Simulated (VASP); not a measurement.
Runs of VASP 6.6.1 on InSb. The cell holds a slab with vacuum, 14 atoms: a = 6.478 Å, b = 4.581 Å, c = 18.742 Å, α = 90.00°, β = 90.00°, γ = 90.00°. 

| cell | vacuum (Å) | gap on the mesh (eV) | largest force (eV/Å) | work function (eV) |
| --- | --- | --- | --- | --- |
| Pmm2, 39.73 Å³/atom | 5 | none | 0.96 | - |
| Pmm2, 63.04 Å³/atom | - | none | 1.05 | 4.45 |
| Pmm2, 50.33 Å³/atom | 10 | none | 1.05 | (a) |
| Pmm2, 75.76 Å³/atom | 22 | none | 1.05 | 4.45 |

Alike in all rows: task work function; level PBEsol; potentials or basis VASP PAW PBE potentials, release 64 (In_d, Sb); no spin polarisation; k mesh 6 × 8 × 1; cutoff (eV) 520; smearing methfessel-paxton 0.1 eV.

Fill in the values left out.

(a) 4.43.

Caveats: the PAW data sets were made with another functional, which shifts forces and pressure a little.

A k mesh can miss the band edges, and the runs leave out spin-orbit coupling on In, Sb.

A gap of «none» marks a metal or a gap under the smearing width.

Timing: 4 timed runs behind this took 2.5 to 8 min of wall time each, on 8 MPI ranks of AMD EPYC 9R45 (Zen 5). Launch command: `mpirun -np 8 vasp_std > vasp.out`. The hosts were shared with other jobs, which can slow a run.

Refining the calculation:

The output of one of the VASP runs behind these results (InSb, PBEsol, 6×8×1 mesh) holds a warning:

```
The minimum charge density times volume of the cell along the axis
of the dipole correction is larger 1E-1, which could mean that your
workfunction is not accurate as there is no field free region in
your cell. Please consider either increasing the size of your cell
along the dipole correction (vacuum dimension) or perhaps
increasing the precision of your calculation.
```

The vacuum is too thin. The density hasn't died away where the dipole correction puts its step in the potential, so the correction isn't reliable.

The run was repeated with 8 Å more vacuum around the slab, and nothing else changed.

The warning no longer appears.

|  | first run | second run |
| --- | --- | --- |
| energy per atom, σ → 0 (eV) | -3.6368 | -3.6395 |
| largest force on an atom (eV/Å) | 0.959 | 1.053 |

With the change the largest force rises by 0.094 eV/Å and the energy per atom falls by 0.0027 eV. As far as this setting goes, the second run's values are the better ones. The other settings are as before, and weren't tested. A separate warning, that VASP found no points to average the vacuum level over, does appear in the second run's output, so the level should be checked against the potential. The second run is a new one, and none of those above.

Both runs used VASP 6.6.1, the later one in a build with local bug fixes that don't change this comparison. The second took 50 min on one core of an Intel Xeon 6975P-C, on a shared host.
